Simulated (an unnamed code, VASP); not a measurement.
**Hf2CF2: VASP beside the unnamed code**

Wanted: the spread between two codes on one cell, functional and k mesh. The cell is taken from a series of runs on this material, whose earlier steps may have relaxed, scaled, displaced or heated it; both programs get it as it stands.

Program: the unnamed code. Level of theory: plane waves, with VASP 6.6.1 beside it; PBE. Results are calculated unless marked as measured.

## Step 1: The starting structure

The cell holds 5 atoms: 1 C, 2 Hf and 2 F. Cell: a = 3.275 Å, b = 3.275 Å, c = 33.200 Å, α = 90.0°, β = 90.0°, γ = 120.0°. Vacuum lies along c.

Structure file:

```xyz
5
Lattice="3.2752 0.0000 0.0000 -1.6376 2.8364 0.0000 0.0000 0.0000 33.2000" Properties=species:S:1:pos:R:3
C     0.0000    0.0000   10.0000
Hf    0.0000    1.8909   11.1997
Hf    1.6376    0.9455    8.8003
F     1.6376    0.9455   12.5516
F     0.0000    1.8909    7.4484
```

## Step 2: VASP: zone-centre phonons, PBE

Second derivatives magnify differences that forces hide, and they need a tight electronic threshold.

Lines of VASP's logs that name or quote its potential files are left out.

The input, INCAR:

```
SYSTEM = Hf2CF2
PREC = Accurate
ENCUT = 600
EDIFF = 1E-08
NELM = 120
ISMEAR = 1
SIGMA = 0.2
LREAL = .FALSE.
ALGO = Normal
GGA = PE
NBANDS = 25
LASPH = .TRUE.
LORBIT = 11
LWAVE = .FALSE.
LCHARG = .FALSE.
ISIF = 2
LDIPOL = .TRUE.
IDIPOL = 3
DIPOL = 0.5 0.5 0.301
LVHAR = .TRUE.
IBRION = 8
GGA_COMPAT = .FALSE.
NELMDL = -8
KPAR = 2
```

The input, POSCAR:

```
Hf2CF2
1.0
    3.2752131515      0.0000000000      0.0000000000
   -1.6376065758      2.8364177920      0.0000000000
    0.0000000000      0.0000000000     33.2000000000
C Hf F
1 2 2
Direct
    0.0000000000      0.0000000000      0.3012048193
    0.3333333333      0.6666666667      0.3373399612
    0.6666666667      0.3333333333      0.2650696774
    0.6666666667      0.3333333333      0.3780609713
    0.3333333333      0.6666666667      0.2243486672
```

The input, KPOINTS:

```
Automatic mesh
0
Gamma
12 12 1
0 0 0
```

PAW data sets: C, Hf_pv and F (PBE family, release 64).

Command:

```console
$ mpirun -np 2 vasp_std
```

Numbers of over 12 decimals in the logs are rounded to 6 here.

Output:

```text
[banner, memory and clock lines left out]
running    2 mpi-ranks, on    1 nodes
 distrk:  each k-point on    1 cores,    2 groups
 distr:  one band on    1 cores,    1 groups

 POSCAR found type information on POSCAR C HfF
 POSCAR found :  3 types and       5 ions
 LDA part: xc-table for (Slater+PW92), standard interpolation
 POSCAR, INCAR and KPOINTS ok, starting setup
 FFT: planning ... GRIDC
 FFT: planning ... GRID_SOFT
 FFT: planning ... GRID
 WAVECAR not read
 entering main loop
       N       E                     dE             d eps       ncg     rms          rms(c)
DAV:   1     0.298313989010E+03    0.29831E+03   -0.19564E+04  1182   0.132E+03
DAV:   2    -0.141900267343E+02   -0.31250E+03   -0.30788E+03  1302   0.295E+02
DAV:   3    -0.501295539807E+02   -0.35940E+02   -0.35764E+02  1194   0.967E+01
DAV:   4    -0.508222266871E+02   -0.69267E+00   -0.68984E+00  1260   0.151E+01
DAV:   5    -0.508374779956E+02   -0.15251E-01   -0.15232E-01  1244   0.209E+00
DAV:   6    -0.508380711840E+02   -0.59319E-03   -0.59306E-03  1292   0.406E-01
DAV:   7    -0.508380938543E+02   -0.22670E-04   -0.22669E-04  1252   0.763E-02
DAV:   8    -0.508380950093E+02   -0.11550E-05   -0.11547E-05  1308   0.173E-02    0.701E+01
DAV:   9    -0.439069397110E+02    0.69312E+01   -0.33812E+01  1081   0.280E+01    0.476E+01
DAV:  10    -0.438232812295E+02    0.83658E-01   -0.27919E+00  1251   0.112E+01    0.851E+00
DAV:  11    -0.437586869690E+02    0.64594E-01   -0.47074E-01  1257   0.407E+00    0.183E+00
DAV:  12    -0.437507083652E+02    0.79786E-02   -0.24992E-02  1315   0.109E+00    0.855E-01
DAV:  13    -0.437472726286E+02    0.34357E-02   -0.80322E-03  1299   0.558E-01    0.360E-01
DAV:  14    -0.437457648806E+02    0.15077E-02   -0.42437E-03  1299   0.308E-01    0.369E-01
[...]
DAV:  23    -0.437472640757E+02   -0.29484E-04   -0.13830E-06   988   0.330E-03    0.292E-03
DAV:  24    -0.437472655466E+02   -0.14710E-05   -0.25501E-08  1067   0.746E-04    0.230E-03
DAV:  25    -0.437472693152E+02   -0.37686E-05   -0.88967E-08   987   0.865E-04    0.608E-04
DAV:  26    -0.437472696853E+02   -0.37011E-06   -0.39752E-09  1012   0.252E-04    0.419E-04
DAV:  27    -0.437472699487E+02   -0.26333E-06   -0.19084E-09   883   0.180E-04    0.644E-05
DAV:  28    -0.437472699819E+02   -0.33248E-07    0.40132E-10   939   0.757E-05    0.321E-05
DAV:  29    -0.437472700061E+02   -0.24172E-07    0.58737E-10   856   0.541E-05    0.477E-06
DAV:  30    -0.437472700155E+02   -0.93683E-08    0.74982E-10   857   0.345E-05
   1 F= -.43747270E+02 E0= -.43746626E+02  d E =-.193207E-02
 Linear response reoptimize wavefunctions to high precision
DAV:   1    -0.437472700175E+02   -0.20596E-08    0.75381E-10   806   0.167E-05
DAV:   2    -0.437472700176E+02   -0.72760E-10    0.77363E-10   747   0.621E-06
 Linear response DOF=           6
 Linear response progress:
  Degree of freedom:   1/  6
       N       E                     dE             d eps       ncg     rms          rms(c)
RMM:   1    -0.122191944575E+00   -0.12219E+00    0.79386E-02  4638   0.139E+00
RMM:   2    -0.120454682220E+00    0.17373E-02   -0.81774E-03  3723   0.279E-01    0.708E-01
RMM:   3    -0.120743461132E+00   -0.28878E-03   -0.15822E-03  3510   0.134E-01    0.418E-01
RMM:   4    -0.121955721673E+00   -0.12123E-02   -0.13595E-03  3571   0.134E-01    0.361E-02
RMM:   5    -0.121674068617E+00    0.28165E-03   -0.69257E-05  3612   0.311E-02    0.186E-02
RMM:   6    -0.121582083324E+00    0.91985E-04   -0.11931E-05  3862   0.127E-02    0.476E-03
RMM:   7    -0.121623073189E+00   -0.40990E-04   -0.15641E-06  3697   0.558E-03    0.359E-03
RMM:   8    -0.121616264308E+00    0.68089E-05   -0.20756E-07  3856   0.129E-03    0.248E-03
RMM:   9    -0.121615802058E+00    0.46225E-06   -0.36402E-08  3874   0.436E-04    0.127E-03
RMM:  10    -0.121613881547E+00    0.19205E-05    0.83301E-08  3826   0.429E-04    0.715E-05
RMM:  11    -0.121613767896E+00    0.11365E-06   -0.27401E-09  4036   0.119E-04    0.658E-05
RMM:  12    -0.121613853723E+00   -0.85827E-07    0.30717E-08  3985   0.568E-05    0.261E-05
RMM:  13    -0.121613929051E+00   -0.75328E-07   -0.44342E-09  4025   0.400E-05    0.162E-05
[...]
RMM:   8    -0.207232150000E+00    0.75690E-05   -0.19130E-05  7547   0.266E-03    0.293E-03
RMM:   9    -0.207232492739E+00   -0.34274E-06   -0.12521E-05  7961   0.159E-03    0.264E-04
RMM:  10    -0.207232378799E+00    0.11394E-06   -0.98373E-06  8683   0.740E-04    0.206E-04
RMM:  11    -0.207232437327E+00   -0.58528E-07   -0.65615E-06  8606   0.393E-04    0.215E-04
RMM:  12    -0.207232706495E+00   -0.26917E-06   -0.43091E-06  7842   0.273E-04    0.206E-04
RMM:  13    -0.207233545720E+00   -0.83923E-06   -0.27064E-06  7229   0.298E-04    0.304E-04
RMM:  14    -0.207233342065E+00    0.20366E-06   -0.16194E-06  7307   0.175E-04    0.797E-05
RMM:  15    -0.207233309520E+00    0.32544E-07   -0.10427E-06  8037   0.123E-04    0.235E-05
RMM:  16    -0.207233289321E+00    0.20199E-07   -0.78112E-07  8110   0.102E-04    0.110E-05
RMM:  17    -0.207233289907E+00   -0.58584E-09   -0.51977E-07  8039   0.898E-05    0.103E-05
RMM:  18    -0.207233285394E+00    0.45135E-08   -0.38821E-07  7789   0.837E-05    0.822E-06
RMM:  19    -0.207233293062E+00   -0.76685E-08   -0.23455E-07  7280   0.780E-05    0.541E-06
[...]
RMM:  23    -0.207233311150E+00   -0.13910E-08   -0.77550E-08  6840   0.714E-05    0.149E-06
 first order change of Fermi-energy  -0.13027E-03
 force on displaced ion       2 direction 1 : -11.057  -0.023   0.006
 Linear response progress:
  Degree of freedom:   4/  6
       N       E                     dE             d eps       ncg     rms          rms(c)
RMM:   1    -0.410992806226E+00   -0.41099E+00    0.31696E+00  1540   0.104E+01
RMM:   2    -0.304514910364E+00    0.10648E+00   -0.19340E-01  1547   0.172E+00    0.830E-01
RMM:   3    -0.283345141511E+00    0.21170E-01   -0.65850E-02  1720   0.822E-01    0.696E-01
RMM:   4    -0.276904376356E+00    0.64408E-02   -0.58552E-03  1537   0.331E-01    0.435E-01
RMM:   5    -0.276329215223E+00    0.57516E-03   -0.39740E-03  1851   0.272E-01    0.260E-01
RMM:   6    -0.276472940339E+00   -0.14373E-03   -0.49961E-04  1917   0.701E-02    0.217E-01
RMM:   7    -0.277067568756E+00   -0.59463E-03   -0.52648E-04  1865   0.820E-02    0.193E-01
RMM:   8    -0.276848025377E+00    0.21954E-03   -0.76596E-05  1834   0.446E-02    0.296E-02
RMM:   9    -0.276875042594E+00   -0.27017E-04   -0.29328E-05  2061   0.175E-02    0.182E-02
RMM:  10    -0.276972796252E+00   -0.97754E-04   -0.54005E-06  1877   0.973E-03    0.794E-03
RMM:  11    -0.277079168298E+00   -0.10637E-03   -0.11800E-05  1831   0.110E-02    0.274E-03
RMM:  12    -0.277118394286E+00   -0.39226E-04    0.11013E-06  1859   0.438E-03    0.214E-03
RMM:  13    -0.277171259819E+00   -0.52866E-04   -0.19548E-05  1870   0.478E-03    0.936E-04
RMM:  14    -0.277180402590E+00   -0.91428E-05    0.52371E-06  1926   0.205E-03    0.139E-03
[...]
RMM:  28    -0.277197356788E+00   -0.14466E-07    0.21101E-07  1916   0.591E-05    0.137E-06
RMM:  29    -0.277197369019E+00   -0.12231E-07    0.23231E-07  1895   0.587E-05    0.228E-06
RMM:  30    -0.277197380004E+00   -0.10985E-07    0.20485E-07  1927   0.576E-05    0.445E-07
RMM:  31    -0.277197381204E+00   -0.12000E-08    0.23365E-07  1885   0.570E-05    0.580E-07
RMM:  32    -0.277197383610E+00   -0.24064E-08    0.23372E-07  1839   0.569E-05    0.323E-07
RMM:  33    -0.277197384468E+00   -0.85760E-09    0.25168E-07  1791   0.568E-05    0.406E-07
RMM:  34    -0.277197383735E+00    0.73250E-09    0.25896E-07  1754   0.568E-05    0.309E-07
RMM:  35    -0.277197384897E+00   -0.11615E-08    0.26136E-07  1788   0.568E-05    0.362E-07
 first order change of Fermi-energy   0.52345E+01
 force on displaced ion       2 direction 3 :   0.000  -0.000 -30.204
 Linear response progress:
  Degree of freedom:   5/  6
       N       E                     dE             d eps       ncg     rms          rms(c)
RMM:   1    -0.541956757459E+00   -0.54196E+00    0.55452E-01  7189   0.377E+00
RMM:   2    -0.524791579088E+00    0.17165E-01   -0.26549E-02  5433   0.946E-01    0.307E-01
RMM:   3    -0.526280697207E+00   -0.14891E-02   -0.14401E-03  6508   0.165E-01    0.231E-01
RMM:   4    -0.528305163483E+00   -0.20245E-02   -0.35061E-04  5987   0.104E-01    0.214E-02
RMM:   5    -0.527963398064E+00    0.34177E-03   -0.34343E-05  6254   0.240E-02    0.224E-02
RMM:   6    -0.527913674292E+00    0.49724E-04   -0.25698E-06  6736   0.745E-03    0.151E-02
RMM:   7    -0.527926678044E+00   -0.13004E-04   -0.20991E-07  6777   0.260E-03    0.598E-03
RMM:   8    -0.527937916125E+00   -0.11238E-04    0.34791E-08  6778   0.142E-03    0.132E-03
RMM:   9    -0.527941212375E+00   -0.32962E-05    0.21755E-07  6782   0.525E-04    0.225E-04
RMM:  10    -0.527942703426E+00   -0.14911E-05    0.40287E-08  6679   0.249E-04    0.832E-05
RMM:  11    -0.527943054865E+00   -0.35144E-06    0.12533E-07  6958   0.131E-04    0.303E-05
RMM:  12    -0.527942920707E+00    0.13416E-06    0.77261E-08  6688   0.850E-05    0.652E-06
RMM:  13    -0.527942964386E+00   -0.43679E-07    0.12928E-08  7040   0.648E-05    0.548E-06
RMM:  14    -0.527942981055E+00   -0.16670E-07    0.64151E-09  7066   0.591E-05    0.171E-06
RMM:  15    -0.527942990679E+00   -0.96235E-08   -0.14890E-08  5945   0.576E-05    0.679E-07
 first order change of Fermi-energy   0.78048E-04
 force on displaced ion       4 direction 1 :  -2.526   0.000  -0.007
 Linear response progress:
  Degree of freedom:   6/  6
       N       E                     dE             d eps       ncg     rms          rms(c)
RMM:   1    -0.628388662522E+00   -0.62839E+00    0.86090E-01  2812   0.519E+00
RMM:   2    -0.561043579486E+00    0.67345E-01   -0.22404E-02  1671   0.119E+00    0.489E-01
RMM:   3    -0.560339514529E+00    0.70406E-03   -0.25747E-02  1655   0.532E-01    0.336E-01
RMM:   4    -0.558052127824E+00    0.22874E-02   -0.19717E-03  1431   0.188E-01    0.153E-01
RMM:   5    -0.558760982378E+00   -0.70885E-03   -0.82778E-04  1703   0.116E-01    0.100E-01
RMM:   6    -0.558732430569E+00    0.28552E-04   -0.30921E-05  1662   0.260E-02    0.895E-02
RMM:   7    -0.558756301783E+00   -0.23871E-04   -0.40993E-05  1728   0.264E-02    0.323E-02
RMM:   8    -0.558804372670E+00   -0.48071E-04    0.13719E-05  1618   0.103E-02    0.223E-02
RMM:   9    -0.558805094256E+00   -0.72159E-06    0.41517E-06  1705   0.597E-03    0.329E-03
RMM:  10    -0.558809040932E+00   -0.39467E-05    0.60014E-06  1748   0.520E-03    0.225E-03
RMM:  11    -0.558814094536E+00   -0.50536E-05    0.44172E-06  1704   0.218E-03    0.200E-03
RMM:  12    -0.558815482986E+00   -0.13884E-05    0.48398E-06  1689   0.230E-03    0.150E-03
RMM:  13    -0.558816684203E+00   -0.12012E-05    0.18871E-06  1803   0.171E-03    0.401E-04
RMM:  14    -0.558816674281E+00    0.99212E-08   -0.20522E-06  1676   0.949E-04    0.317E-04
[...]
RMM:  24    -0.558814559469E+00    0.28968E-07    0.44891E-06  1722   0.707E-05    0.455E-06
RMM:  25    -0.558814559315E+00    0.15375E-09    0.47470E-06  1641   0.676E-05    0.215E-06
RMM:  26    -0.558814564626E+00   -0.53107E-08    0.47039E-06  1749   0.676E-05    0.166E-06
RMM:  27    -0.558814569594E+00   -0.49676E-08    0.47244E-06  1588   0.666E-05    0.166E-06
RMM:  28    -0.558814577107E+00   -0.75136E-08    0.45504E-06  1599   0.667E-05    0.741E-07
RMM:  29    -0.558814582797E+00   -0.56899E-08    0.46638E-06  1609   0.666E-05    0.174E-07
RMM:  30    -0.558814583416E+00   -0.61924E-09    0.46456E-06  1499   0.665E-05    0.156E-07
RMM:  31    -0.558814584516E+00   -0.10998E-08    0.46156E-06  1515   0.665E-05    0.511E-08
 first order change of Fermi-energy  -0.30305E+01
 force on displaced ion       4 direction 3 :   0.000  -0.000 -10.992
 Linear response finished
```

Hardware: 2 MPI ranks of Intel Xeon 6975P-C (Granite Rapids), shared host.

## Rerun: the dipole correction in a response run

The input of VASP's phonon run in step 2 combines linear response (IBRION = 8) with the dipole correction (LDIPOL). VASP doesn't warn of that, but in this version the combination can spoil the modes that move atoms along the normal. The modes show it: a free slab can be moved in any direction at no cost, so three of them must be zero, yet only two lie within 10 cm⁻¹ of zero.

The rerun leaves the dipole correction out. Changes to INCAR:

```diff
-LDIPOL = .TRUE.
-IDIPOL = 3
-DIPOL = 0.5 0.5 0.301
-LVHAR = .TRUE.
-KPAR = 2
+KPAR = 8
```

KPAR shares the k points among the ranks. Before and after:

| run | LDIPOL |
| --- | --- |
| first run | on |
| rerun | off |
| finite displacements | on |

The modes in cm⁻¹, with imaginary ones negative and each column sorted, so that a row need not be the same vibration throughout:

| no. | first run | rerun | finite displacements |
| --- | --- | --- | --- |
| 1 | -223.2 | -0.2 | -0.2 |
| 2 | -0.2 | -0.2 | -0.2 |
| 3 | -0.2 | -0.1 | -0.1 |
| 4 | 129.0 | 129.0 | 128.9 |
| 5 | 129.0 | 129.0 | 128.9 |
| 6 | 185.5 | 184.4 | 184.5 |
| 7 | 189.2 | 189.2 | 188.0 |
| 8 | 189.2 | 189.2 | 188.0 |
| 9 | 201.4 | 201.4 | 201.6 |
| 10 | 201.4 | 201.4 | 201.6 |
| 11 | 366.5 | 380.4 | 381.2 |
| 12 | 381.5 | 383.7 | 381.4 |
| 13 | 582.4 | 593.2 | 593.3 |
| 14 | 661.5 | 661.5 | 660.7 |
| 15 | 661.5 | 661.5 | 660.7 |

Finite displacements (IBRION = 6) are an independent check, and do work with the dipole correction. Row by row, the rerun and that check differ by at most 2.4 cm⁻¹. Differences are taken before rounding. The first run was on 2 MPI ranks of Intel Xeon 6975P-C (Granite Rapids), shared host. The new runs used another build of VASP 6.6.1, on 8 MPI ranks of AMD EPYC (Zen 3) in a virtual machine, shared host.

Row by row, the first run and the rerun differ most at no. 1 (-223.2 against -0.2 cm⁻¹) and no. 11 (366.5 against 380.4 cm⁻¹). These values supersede the first ones. Other numbers and conclusions above still rest on the first settings, and may be off too.

(Part 1 of 2 ends here.)

[Lines on the potential files, build, host, timing and source positions are cut from VASP's logs without a mark.]

[Logs are printed without paths, hosts, clocks, repeated set-up lines and the standing remarks that a program may print on its own settings, such as how far it seeks lower states.]

[Hosts, paths, dates, database ids (printed as entryN), source tags and the programs' standing remarks are cut or masked in the printed files.]

[VASP runs that did not converge can be left out without a line of their own.]
